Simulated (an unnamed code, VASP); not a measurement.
# Cu2Os (Cu-Os-Cu stack, (111) layers) in two plane-wave programs

Wanted: the spread between two codes on one cell, functional and k mesh. The cell is taken from a series of runs on this material, whose earlier steps may have relaxed, scaled, displaced or heated it; both programs get it as it stands.

Program: the unnamed code. Level of theory: plane waves, with VASP 6.6.1 beside it; PBEsol. Results are calculated unless marked as measured.

## 1. Set-up

The cell holds 3 atoms: 2 Cu and 1 Os. Cell: a = 2.589 Å, b = 2.589 Å, c = 32.649 Å, α = 90.0°, β = 90.0°, γ = 120.0°. It derives from Cu2Os. Vacuum lies along c.

## 2. The unnamed code: zone-centre phonons, PBEsol

The unnamed code runs on its PAW soft_1 files.

Second derivatives magnify differences that forces hide, and they need a tight electronic threshold.

input.yaml reads:

```yaml
crystal:
  lattice:
    - [2.5885542713, 0.0, 0.0]
    - [-1.2942771357, 2.2417537581, 0.0]
    - [0.0, 0.0, 32.6490652006]
  atoms:
    - { symbol: Cu, position: [0.0, 0.0, 0.1701572757] }
    - { symbol: Os, position: [0.3333333333, 0.6666666667, 0.2362170234] }
    - { symbol: Cu, position: [0.6666666667, 0.3333333333, 0.3022767711] }
  periodic: [true, true, false]
kpoints:
  mp_grid: { grid: [18, 18, 1] }
hamiltonian:
  xc: pbesol
  pseudopotentials: { kind: paw, paw: { folder: soft_1 }, xc_functional: pbe }
scf:
  occupations: { method: fermi_dirac, width: 0.1 }
output:
  eigenvalues: true
phonons:
  method: dfpt
  qpoints:
    - [0, 0, 0]
    - [0.166666667, 0.0, 0.0]
    - [0.333333333, 0.0, 0.0]
    - [0.5, 0.0, 0.0]
```

Run with:

```console
dft run input.yaml --threads 4 --pin off --max-ram 12288MiB --backend cpu --events-out ev --progress --plain --runs-dir out
```

Numbers of over 12 decimals in the logs are rounded to 6 here.

Output:

```text
Warning: crystal.symmetry: narrowed to the stabiliser of the run's FFT grids — unitary ops 12 → 6. A phonons.method: dfpt run fills in the rows of the dynamical matrix that it does not solve by its symmetry operations, which is exact only for operations that map its FFT grids onto themselves: filled in by any other, the frequencies could depend on the order in which like atoms are typed, or, by more than the grids' own error, on where the crystal sits among the grids' points. Excluded: 6 operations. The run can therefore solve more perturbations, solve them on more k-points, or both, and cost more. [rest of the remark cut]
The run solves and reports these wavevectors of phonons.qpoints, in the list's order, at another value: [0.166666667, 0.0, 0.0] as [0.166667, 0.0, 0.0], [0.333333333, 0.0, 0.0] as [0.333333, 0.0, 0.0].
Engine: dft, aarch64-unknown-linux-gnu
Pseudopotentials: kind: paw
Pseudopotential: Cu, paw, valence charge 19, recommended cutoff 420 eV (normal), soft_1/Cu.paw
Pseudopotential: Os, paw, valence charge 16, recommended cutoff 420 eV (normal), soft_1/Os.paw
Functional definition: PBEsol
  exchange = pbesol_x
  correlation = pbesol_c
Crystal: 3 atoms, lattice volume = 189.459 Å³
Basis set: ecut = 420 eV, 3787 PW (Γ), exchange–correlation on 36×36×450 points (8 copies of the dense FFT grid, shifted against one another)
Bands: 33, of which v1, the nominal top of the filled ones, is band 27 counted from 1 (26 counted from 0)
Symmetry: 12 space group operations
k-points: 37 of 324 (irreducible under 6 space group operations, time reversal used)
Non-local potential: Cu, projectors of the file, l = 0: 3, l = 1: 2, l = 2: 3, l = 3: 1
Non-local potential: Os, projectors of the file, l = 0: 3, l = 1: 2, l = 2: 2, l = 3: 1
PAW form: soft (Blöchl's): semilocal exchange-correlation on the pseudo side does not see the compensation charge
PAW frozen core: Cu, regenerated for the run's functional, and the local potential with it (the file was generated under x = pbe(κ = 0.804, μ = 0.219515), c = pbe(β = 0.066725))
PAW frozen core: Os, regenerated for the run's functional, and the local potential with it (the file was generated under x = pbe(κ = 0.804, μ = 0.219515), c = pbe(β = 0.066725))
PAW one-centre angular grid: Cu, 590 points (default); XC on 64 Gauss nodes
PAW one-centre angular grid: Os, 590 points (default); XC on 64 Gauss nodes
Initial density: superposition of atomic densities (neutral atoms: chi_scale 0, normalization atom)
Initial wavefunctions: pseudopotential atomic-orbital guess
Functional: x = pbesol(κ = 0.804, μ = 0.123457), c = pbesol(β = 0.046)
SCF iter   1: F=—  HF=-24432.971543 eV  |F-HF|=—  |Δ(HF+E_count)|=         —  Δρ=1.99e-1  dr2=8.53e1  ethr=3.10e-3  ⟨swp⟩=17.4  Hψ=10167  notcnv=0
preconditioner: auto → LDOS  [metal: Δε(μ)=0.019 eV  Ē_g=6.879 eV  σ=0.100 eV  W_gap=0.05  n_scr=22 (ndim 8)  ℏωp=14.8 eV  f_vac=0.754  D(μ)=7.18/eV (n_scr^D=26)  β→1.0]
SCF iter   2: F=—  HF=-24433.598504 eV  |F-HF|=—  |Δ(HF+E_count)|=   6.27e-1  Δρ=1.20e-1  dr2=3.10e1  ethr=3.10e-3  ⟨swp⟩=4.7  Hψ=4017  notcnv=0  defer=10
SCF iter   3: F=—  HF=-24428.341838 eV  |F-HF|=—  |Δ(HF+E_count)|=    5.26e0  Δρ=5.44e-2  dr2=1.23e1  ethr=3.10e-3  ⟨swp⟩=4.2  Hψ=3727  notcnv=0  defer=15
SCF iter   4: F=—  HF=-24427.679325 eV  |F-HF|=—  |Δ(HF+E_count)|=   6.63e-1  Δρ=1.31e-2  dr2=1.38e0  ethr=3.10e-3  ⟨swp⟩=3.1  Hψ=2936  notcnv=0  defer=14
SCF iter   5: F=—  HF=-24427.629016 eV  |F-HF|=—  |Δ(HF+E_count)|=   5.03e-2  Δρ=8.79e-3  dr2=2.06e-1  ethr=2.56e-3  ⟨swp⟩=2.6  Hψ=1630  notcnv=0  defer=16
SCF iter   6: F=—  HF=-24427.640512 eV  |F-HF|=—  |Δ(HF+E_count)|=   1.15e-2  Δρ=7.53e-3  dr2=8.31e-2  ethr=3.81e-4  ⟨swp⟩=3.0  Hψ=2412  notcnv=0  defer=17
SCF iter   7: F=—  HF=-24427.640130 eV  |F-HF|=—  |Δ(HF+E_count)|=   3.82e-4  Δρ=3.47e-3  dr2=1.63e-2  ethr=1.54e-4  ⟨swp⟩=3.7  Hψ=2518  notcnv=0  defer=18
SCF iter   8: F=—  HF=-24427.637172 eV  |F-HF|=—  |Δ(HF+E_count)|=   2.96e-3  Δρ=1.56e-3  dr2=2.60e-3  ethr=3.01e-5  ⟨swp⟩=3.1  Hψ=2280  notcnv=0  defer=17
SCF iter   9: F=—  HF=-24427.636571 eV  |F-HF|=—  |Δ(HF+E_count)|=   6.01e-4  Δρ=1.41e-4  dr2=4.72e-5  ethr=4.82e-6  ⟨swp⟩=3.5  Hψ=2745  notcnv=0  defer=17
SCF iter  10: F=—  HF=-24427.636571 eV  |F-HF|=—  |Δ(HF+E_count)|=   4.35e-7  Δρ=5.80e-5  dr2=7.13e-6  ethr=8.73e-8  ⟨swp⟩=3.6  Hψ=2720  notcnv=0  defer=17
SCF iter  11: F=—  HF=-24427.636570 eV  |F-HF|=—  |Δ(HF+E_count)|=   1.12e-6  Δρ=2.60e-5  dr2=9.22e-7  ethr=1.32e-8  ⟨swp⟩=3.7  Hψ=2752  notcnv=0  defer=17
SCF iter  12: F=—  HF=-24427.636466 eV  |F-HF|=—  |Δ(HF+E_count)|=   1.05e-4  Δρ=5.78e-6  dr2=6.25e-8  ethr=1.71e-9  ⟨swp⟩=3.1  Hψ=2589  notcnv=0  defer=17
SCF iter  13: F=—  HF=-24427.636466 eV  |F-HF|=—  |Δ(HF+E_count)|=   1.28e-9  Δρ=4.90e-7  dr2=4.65e-10  ethr=1.16e-10  ⟨swp⟩=4.0  Hψ=2960  notcnv=0  defer=17
SCF iter  14: F=—  HF=-24427.636466 eV  |F-HF|=—  |Δ(HF+E_count)|=   1.62e-9  Δρ=1.11e-7  dr2=1.79e-11  ethr=1.00e-12  ⟨swp⟩=4.3  Hψ=3300  notcnv=0  defer=17
SCF iter  15: F=-24427.636466 eV  HF=-24427.636466 eV  |F-HF|=1.82e-11  |Δ(HF+E_count)|=  6.55e-11  Δρ=4.91e-8  dr2=2.74e-12  ethr=1.00e-12  ⟨swp⟩=19.7  Hψ=9994  notcnv=0
SCF 1 converged in 15 iterations: F = -24427.636466 eV  dr2 = 2.74e-12
  greatest PAW one-centre occupation: 1.000 electrons in one spin orbital (limit 2), on the Cu atom at site 2 (counted from 0), in its partial waves of l = 0
NSCF: frozen V_eff on 37 k-points
NSCF: frozen V_eff on 91 k-points
DFPT response loops at q = (0, 0, 0) (fractional): preconditioner auto → none (partly filled bands, converged f_vac=0.755); β = 0.50; Broyden in place of MSR1
NSCF: frozen V_eff on 648 k-points
DFPT response loops at q = (0.166667, 0, 0) (fractional): mixed as the last ones told, above
NSCF: frozen V_eff on 648 k-points
DFPT response loops at q = (0.333333, 0, 0) (fractional): mixed as the last ones told, above
NSCF: frozen V_eff on 328 k-points
DFPT response loops at q = (0.5, 0, 0) (fractional): mixed as the last ones told, above
SCF converged after 15 iterations
Free energy (F): -24427.636466 eV
Harris-Foulkes:  -24427.636466 eV  (|F-HF|=1.82e-11)
Internal energy: -24427.554853 eV  (E = F + TS)
E sigma→0 (E₀):  -24427.595659 eV
Entropy (-TS):   -0.081613 eV (-27.204 meV/atom)
Fermi energy:    -5.310910 eV
--- Per-component energies (eV) ---
  E_band       = -2105.827184
  E_kinetic    = 1015.410783
  E_local      = -284899.009787  (includes V_loc(G=0)·N_el)
  E_nonlocal   = 1985.719473
  E_hartree    = 140973.881262
  E_xc         = -367.910609
  E_vxc        = -421.277996  (∫ρ·V_xc dr)
  E_paw        = -12473.941211  (= ΣΔE_a)
  E_vpaw       = -1734.434248  (= ΣTr[D̂ρ^β])
  E_aug_tail   = 0.002288  (compensation charges beyond the density's cutoff)
  E_ewald      = 129337.632544
  E_core_change = 0.660403  (= ΣΔE_core)
  E_smearing   = -0.081613  (= −TS)
  E_closure    = -0.000000  (closes the sum)
  Σ components = -24427.636466   (vs F -24427.636466, Δ=0.00e0)
--- Band table (eV; the first three rows and the last of 37) ---
  k-point 0: bands = [... 23 lower, -7.2310, -7.2310, -6.9597, -6.9597, -6.4321, -5.1587, -3.9798, -3.9798, ... 2 higher]
  k-point 1: bands = [... 23 lower, -7.3557, -7.2450, -7.0391, -6.9252, -6.2418, -5.3395, -4.0142, -3.6969, ... 2 higher]
  k-point 2: bands = [... 23 lower, -7.5641, -7.2817, -7.2263, -6.7765, -5.8562, -5.5918, -4.1113, -3.1074, ... 2 higher]
  k-point 36: bands = [... 23 lower, -7.0180, -6.5973, -6.5973, -5.1210, -0.5311, -0.0113, -0.0113, 0.2849, ... 2 higher]
--- Phonons (Γ-DFPT): 6 representative perturbations + reference (Σ response iterations 31) ---
  ASR residual: 9.927e-4 → 0.000e0 eV/Å²; symmetrization residual: 9.343e-6 eV/Å²
  The last average, over the group as it would stand without the narrowing to the FFT grids, took up to 6.347e-6 eV/Å² of the zone centre's force constants
  ASR residual per site (eV/Å²): 2.17e-4 9.93e-4 2.06e-4
  Γ frequencies (cm⁻¹): 0.00 0.00 0.00 80.88 80.88 97.98 97.98 162.67 192.12
  non-analytic LO–TO correction: not included (Born effective charges unavailable; polar crystals: no LO–TO splitting at Γ)
--- Phonons (arbitrary-q DFPT): 4 explicit q-points ---
  q = [0, 0, 0] (of the zone-centre solve; hermiticity 1.81e-6, symmetrization 4.75e-11, taken by the last average 6.14e-7): -0.00 0.00 0.00 80.88 80.88 97.98 97.98 162.67 192.12
  q = [0.166667, 0, 0] (6 solved perturbations in 1485 linear systems a pass and spin channel, the states on 324 of 324 k-point pairs; hermiticity 2.98e-6, symmetrization 8.57e-10, taken by the last average 6.32e-7): 27.29 60.92 98.23 104.45 114.12 122.11 141.02 176.91 186.04
  q = [0.333333, 0, 0] (6 solved perturbations in 1485 linear systems a pass and spin channel, the states on 324 of 324 k-point pairs; hermiticity 6.44e-7, symmetrization 3.73e-10, taken by the last average 2.82e-7): 47.70 93.30 124.72 135.80 137.11 160.46 172.91 187.36 215.17
  q = [0.5, 0, 0] (6 solved perturbations in 765 linear systems a pass and spin channel, the states on 164 of 324 k-point pairs; hermiticity 1.24e-6, symmetrization 1.95e-10, taken by the last average 3.52e-7): 53.47 96.17 136.13 136.81 144.94 170.68 190.61 191.41 223.40
  sum rule: each row above includes the acoustic sum rule's correction from the zone centre's row sums; it moved no ω² by more than (1.19 cm⁻¹)²
```

Run time: 11 min. Hardware: 4 threads of Arm Neoverse V2, shared host; peak memory 3.8 GiB.

In the SCF lines HF is the Harris–Foulkes energy and dr2 the Hartree energy of the density residual, in eV; the loop may stop once dr2 is under the threshold and the program's other checks hold. Hψ counts applications of the Hamiltonian.

[end of part 1 of 2]

[Lines on the potential files, build, host, timing and source positions are cut from VASP's logs without a mark.]

[Logs are printed without paths, hosts, clocks, repeated set-up lines and the standing remarks that a program may print on its own settings, such as how far it seeks lower states.]

[Hosts, paths, dates, database ids (printed as entryN), source tags and the programs' standing remarks are cut or masked in the printed files.]

[VASP runs that did not converge can be left out without a line of their own.]
